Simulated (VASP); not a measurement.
# Si7P (P-43m) in VASP: further runs

The runs below take Si7P through single point, relaxation of cell and atoms, with PBE.

All numbers are computed with VASP 6.6.1; they aren't measurements. Logs are shortened: lines on timing, memory, paths and dates and some standing lists are left out, and cuts for length are marked.

## Step 1: The cell of the first run

Symmetry: P-43m, No. 215, cubic system. The conventional cell has a = 5.420 Å, b = 5.420 Å, c = 5.420 Å, α = 90.00°, β = 90.00°, γ = 90.00°. Si (site symmetry -42m) has 4 Si at 2.35 Å within 3.1 Å. Within 3.1 Å of Si (site symmetry 3m) lie 3 Si at 2.35 Å and 1 P at 2.35 Å. P (site symmetry -43m) has 4 Si at 2.35 Å within 3.1 Å.

## Step 2: Single point, PBE

Contents of INCAR:

```
ALGO     = Normal         # electronic algorithm
EDIFF    = 1E-7           # SCF threshold, eV
ENCUT    = 520            # plane-wave cutoff, eV
GGA      = PE             # functional
ISIF     = 2              # what is computed and relaxed
ISMEAR   = 0              # smearing method
LASPH    = T              # aspherical terms in the spheres
LCHARG   = T              # write CHGCAR
LELF     = T              # ELF
LREAL    = F              # projectors in reciprocal space
LVHAR    = T            
LWAVE    = F              # write WAVECAR
NBANDS   = 26             # bands
NELM     = 80             # most SCF steps
PREC     = Accurate       # precision mode
SIGMA    = 0.2            # smearing width, eV
```

Contents of KPOINTS:

```
k-points
0
Gamma
  3 3 3
```

Contents of POSCAR:

```
Si7P
1.0
    5.4200000000      0.0000000000      0.0000000000
    0.0000000000      5.4200000000      0.0000000000
    0.0000000000      0.0000000000      5.4200000000
Si P
7 1
Direct
    0.0000000000      0.5000000000      0.5000000000
    0.7500000000      0.7500000000      0.2500000000
    0.5000000000      0.0000000000      0.5000000000
    0.7500000000      0.2500000000      0.7500000000
    0.5000000000      0.5000000000      0.0000000000
    0.2500000000      0.7500000000      0.7500000000
    0.2500000000      0.2500000000      0.2500000000
    0.0000000000      0.0000000000      0.0000000000
```

Potentials or basis: VASP PAW PBE potentials, release 64 (Si, P).

Command:

```console
$ cat potpaw_PBE.64/Si/POTCAR potpaw_PBE.64/P/POTCAR > POTCAR
$ mpirun -np 1 vasp_std > vasp.out
```

OUTCAR:

```text
EDIFF = 1E-7
   ENCUT = 520
   GGA = PE
   ISIF = 2
   ISMEAR = 0
   LASPH = T
   LREAL = F
   NELM = 80
   PREC = Accurate

 ion  position               nearest neighbor table
   1  0.000  0.500  0.500-   2 2.35   4 2.35   6 2.35   7 2.35
   2  0.750  0.750  0.250-   1 2.35   3 2.35   5 2.35   8 2.35
   3  0.500  0.000  0.500-   2 2.35   4 2.35   6 2.35   7 2.35
   4  0.750  0.250  0.750-   1 2.35   3 2.35   5 2.35   8 2.35
   5  0.500  0.500  0.000-   2 2.35   4 2.35   6 2.35   7 2.35
   6  0.250  0.750  0.750-   1 2.35   3 2.35   5 2.35   8 2.35
   7  0.250  0.250  0.250-   1 2.35   3 2.35   5 2.35   8 2.35
   8  0.000  0.000  0.000-   2 2.35   4 2.35   6 2.35   7 2.35

  LATTYP: Found a simple cubic cell.
 ALAT       =     5.4200000000

  Lattice vectors:

 A1 = (   5.4200000000,   0.0000000000,   0.0000000000)
 A2 = (   0.0000000000,   5.4200000000,   0.0000000000)
 A3 = (   0.0000000000,   0.0000000000,   5.4200000000)

Analysis of symmetry for initial positions (statically):
=====================================================================
 Subroutine PRICEL returns:
 Original cell was already a primitive cell.

 Routine SETGRP: Setting up the symmetry group for a
 simple cubic supercell.

 Subroutine GETGRP returns: Found 24 space group operations
 (whereof 24 operations were pure point group operations)
 out of a pool of 48 trial point group operations.

The static configuration has the point symmetry T_d .

Analysis of symmetry for dynamics (positions and initial velocities):
=====================================================================
 Subroutine PRICEL returns:
 Original cell was already a primitive cell.

 Routine SETGRP: Setting up the symmetry group for a
 simple cubic supercell.

 Subroutine GETGRP returns: Found 24 space group operations
 (whereof 24 operations were pure point group operations)
 out of a pool of 48 trial point group operations.

The dynamic configuration has the point symmetry T_d .

 Subroutine INISYM returns: Found 24 space group operations
 (whereof 24 operations are pure point group operations),
 and found     1 'primitive' translations

----------------------------------------------------------------------------------------

                                     Primitive cell

  volume of cell :     159.2201

  direct lattice vectors                    reciprocal lattice vectors
     5.420000000  0.000000000  0.000000000     0.184501845  0.000000000  0.000000000
     0.000000000  5.420000000  0.000000000     0.000000000  0.184501845  0.000000000
     0.000000000  0.000000000  5.420000000     0.000000000  0.000000000  0.184501845

  length of vectors
     5.420000000  5.420000000  5.420000000     0.184501845  0.184501845  0.184501845

  position of ions in fractional coordinates (direct lattice)
     0.000000000  0.500000000  0.500000000
     0.750000000  0.750000000  0.250000000
     0.500000000  0.000000000  0.500000000
     0.750000000  0.250000000  0.750000000
     0.500000000  0.500000000  0.000000000
     0.250000000  0.750000000  0.750000000
     0.250000000  0.250000000  0.250000000
     0.000000000  0.000000000  0.000000000

  ion indices of the primitive-cell ions
   primitive index   ion index
                 1           1
                 2           2
                 3           3
                 4           4
                 5           5
                 6           6
                 7           7
                 8           8

----------------------------------------------------------------------------------------

 KPOINTS: k-points

Automatic generation of k-mesh.
 Grid dimensions read from file:
 generate k-points for:    3    3    3

 Generating k-lattice:

  Cartesian coordinates                     Fractional coordinates (reciprocal lattice)
     0.061500615  0.000000000  0.000000000     0.333333333  0.000000000  0.000000000
     0.000000000  0.061500615  0.000000000     0.000000000  0.333333333  0.000000000
     0.000000000  0.000000000  0.061500615     0.000000000  0.000000000  0.333333333

  Length of vectors
     0.061500615  0.061500615  0.061500615

  Shift w.r.t. Gamma in fractional coordinates (k-lattice)
     0.000000000  0.000000000  0.000000000

 Subroutine IBZKPT returns following result:
 ===========================================

 Found      4 irreducible k-points:

 Following reciprocal coordinates:
            Coordinates               Weight
  0.000000  0.000000  0.000000      1.000000
  0.333333  0.000000  0.000000      6.000000
  0.333333  0.333333  0.000000     12.000000
  0.333333  0.333333  0.333333      8.000000
   k-points           NKPTS =      4   k-points in BZ     NKDIM =      4   number of bands    NBANDS=     26
   number of dos      NEDOS =    301   number of ions     NIONS =      8
   total plane-waves  NPLWV =  64000
   dimension x,y,z NGX =    40 NGY =   40 NGZ =   40
   dimension x,y,z NGXF=    80 NGYF=   80 NGZF=   80
   ions per type =               7   1
   NGX,Y,Z   is equivalent  to a cutoff of  12.27, 12.27, 12.27 a.u.
   NGXF,Y,Z  is equivalent  to a cutoff of  24.54, 24.54, 24.54 a.u.
 SYSTEM =  unknown system
   PREC   = accura    normal or accurate (medium, high low for compatibility)
   ISTART =      0    job   : 0-new  1-cont  2-samecut
   ICHARG =      2    charge: 1-file 2-atom 10-const
   ISPIN  =      1    spin polarized calculation?
   LNONCOLLINEAR =      F non collinear calculations
   LSORBIT =      F    spin-orbit coupling
   LASPH  =      T    aspherical Exc in radial PAW
   ENCUT  =  520.0 eV  38.22 Ry    6.18 a.u.  10.08 10.08 10.08*2*pi/ulx,y,z
   NELM   =     80;   NELMIN=  2; NELMDL= -5     # of ELM steps
   EDIFF  = 0.1E-06   stopping-criterion for ELM
   LREAL  =      F    real-space projection
   EDIFFG = 0.1E-05   stopping-criterion for IOM
   NSW    =      0    number of steps for IOM
   IBRION =     -1    ionic relax: 0-MD 1-quasi-New 2-CG
   NFREE  =      0    steps in history (QN), initial steepest desc. (CG)
   ISIF   =      2    stress and relaxation
   ISYM   =      2    0-nonsym 1-usesym 2-fastsym
   POTIM  = 0.5000    time-step for ionic-motion
   TEBEG  =    0.0;   TEEND  =   0.0 temperature during run
   PSTRESS=    0.0 pullay stress
   NELECT =      33.0000    total number of electrons
   NUPDOWN=      -1.0000    fix difference up-down
   EMIN   =  10.00;   EMAX   =-10.00  energy-range for DOS
   EFERMI =   0.00;   METHOD = LEGACY
   ISMEAR =     0;   SIGMA  =   0.20  broadening in eV -4-tet -1-fermi 0-gaus
   EFERMI_NEDOS =   21; number of points for ismear=-14 and -15
   IALGO  =     38    algorithm
   IMIX   =      4    mixing-type and parameters
     AMIX     =   0.40;   BMIX     =  1.00
     AMIX_MAG =   1.60;   BMIX_MAG =  1.00
  volume/ion in A,a.u.               =      19.90       134.31
  Fermi-wavevector in a.u.,A,eV,Ry     =   0.968828  1.830820 12.770815  0.938628
  Thomas-Fermi vector in A             =   2.098830
   LORBIT       =      0    0 simple, 1 ext, 2 COOP (PROOUT), +10 PAW based schemes
   GGA     = PE    functional components
   LHFCALC =     F    Hartree Fock is set to
   AEXX    =    0.0000 exact exchange contribution
   IVDW    =     0    specifies the selected vdW correction
   LEPSILON=     F    determine dielectric tensor
   LRPA    =     F    only Hartree local field effects (RPA)
 non-spin polarized calculation
 Gauss-broadening in eV      SIGMA  =   0.20
  energy-cutoff  :      520.00
  volume of cell :      159.22
 maximum number of plane-waves:      4337
   NGX = 21   NGY = 21   NGZ = 21

 number of electron      33.0000003 magnetization

 Free energy of the ion-electron system (eV)
  ---------------------------------------------------
  ext. energy  EPLUGINS =         0.00000000
  ---------------------------------------------------
  free energy    TOTEN  =       -43.15478787 eV

  energy without entropy =      -43.11699777  energy(sigma->0) =      -43.13589282

 E-fermi :   6.6748     XC(G=0):  -9.4857

 val. band max:        6.5403612085   @ k =   0.0000   0.0000   0.0000
 cond. band min:       6.7669198985   @ k =   0.3333   0.3333   0.3333
 fundamental gap:      0.2265586900
 Fermi energy:         6.6747594053

 k-point     1 :       0.0000    0.0000    0.0000
  band No.  band energies     occupation
      1      -6.8775      2.00000
      2      -3.9594      2.00000
      3      -2.1695      2.00000
      4      -2.1695      2.00000
      5      -2.1695      2.00000
      6      -1.9228      2.00000
[... 18 lines left out ...]
     25       8.2117      0.00000
     26       8.6986      0.00000

 k-point     2 :       0.3333    0.0000    0.0000
  band No.  band energies     occupation
      1      -6.5476      2.00000
      2      -4.7421      2.00000
      3      -3.0301      2.00000
      4      -2.0475      2.00000
      5      -2.0475      2.00000
      6      -1.7987      2.00000
[... 18 lines left out ...]
     25       9.9184      0.00000
     26       9.9184      0.00000

 k-point     3 :       0.3333    0.3333    0.0000
  band No.  band energies     occupation
      1      -6.2864      2.00000
      2      -4.5742      2.00000
      3      -3.8820      2.00000
      4      -3.1101      2.00000
      5      -1.3746      2.00000
      6      -0.3509      2.00000
[... 18 lines left out ...]
     25       9.7856      0.00000
     26      10.1393      0.00000

 k-point     4 :       0.3333    0.3333    0.3333
  band No.  band energies     occupation
      1      -6.1054      2.00000
      2      -4.3769      2.00000
      3      -3.6642      2.00000
      4      -3.6642      2.00000
      5      -1.3231      2.00000
      6      -0.9711      2.00000
[... 18 lines left out ...]
     25       9.9651      0.00000
     26      10.2286      0.00000

------------------------ aborting loop because EDIFF is reached ----------------------------------------

  FORCE on cell =-STRESS in cart. coord.  units (eV):
  Direction    XX          YY          ZZ          XY          YZ          ZX
  --------------------------------------------------------------------------------------
  -------------------------------------------------------------------------------------
  Total       -0.0962920     -0.0962920     -0.0962920      0.0000000     -0.0000000      0.0000000
  in kB       -0.9689530     -0.9689530     -0.9689530      0.0000000     -0.0000000      0.0000000
  external PRESSURE =      -0.9689530 kB  Pullay stress =       0.0000000 kB

 VOLUME and BASIS-vectors are now :
 -----------------------------------------------------------------------------
  energy-cutoff  :      520.00
  volume of cell :      159.22
      direct lattice vectors                 reciprocal lattice vectors
     5.420000000  0.000000000  0.000000000     0.184501845  0.000000000  0.000000000
     0.000000000  5.420000000  0.000000000     0.000000000  0.184501845  0.000000000
     0.000000000  0.000000000  5.420000000     0.000000000  0.000000000  0.184501845

 POSITION                                       TOTAL-FORCE (eV/Angst)
 -----------------------------------------------------------------------------------
      0.00000      2.71000      2.71000        -0.000000     -0.000000      0.000000
      4.06500      4.06500      1.35500        -0.012919     -0.012919      0.012919
      2.71000      0.00000      2.71000        -0.000000      0.000000      0.000000
      4.06500      1.35500      4.06500        -0.012919      0.012919     -0.012919
      2.71000      2.71000      0.00000        -0.000000     -0.000000      0.000000
      1.35500      4.06500      4.06500         0.012919     -0.012919     -0.012919
      1.35500      1.35500      1.35500         0.012919      0.012919      0.012919
      0.00000      0.00000      0.00000        -0.000000      0.000000      0.000000
 -----------------------------------------------------------------------------------
    total drift:                                0.000000     -0.000000     -0.000000

  FREE ENERGIE OF THE ION-ELECTRON SYSTEM (eV)
  ---------------------------------------------------
  free  energy   TOTEN  =       -43.1547878699 eV

  energy  without entropy=      -43.1169977691  energy(sigma->0) =      -43.13589282
```

Run time: 10 s. Hardware: 1 thread of Intel Xeon 6975P-C (Granite Rapids), shared host; peak memory 0.23 GiB.

What came out:

* Free energy: -43.1548 eV
* Pressure: -0.1 GPa
* Band gap on the k mesh: zero (an odd number of electrons rules out a gap without spin polarisation)

Levels at points of the mesh, in eV from the Fermi level:
| k point | band 13 | band 14 | band 15 | band 16 | band 17 | band 18 | band 19 | band 20 |
| --- | --- | --- | --- | --- | --- | --- | --- | --- |
| (0.00, 0.00, 0.00) | -3.65 | -1.16 | -1.16 | -1.16 | -0.80 | -0.21 | -0.21 | -0.21 |

Caveat: the k points lie up to 0.39 Å⁻¹ apart, too coarse for converged energies and pressures of a metal; an odd number of electrons without spin polarisation forces a metal; a magnetic or distorted state may lie lower.

(Part 1 of 2 ends here.)

The gap in the log of VASP goes by the Fermi energy; the results here count the filled bands.
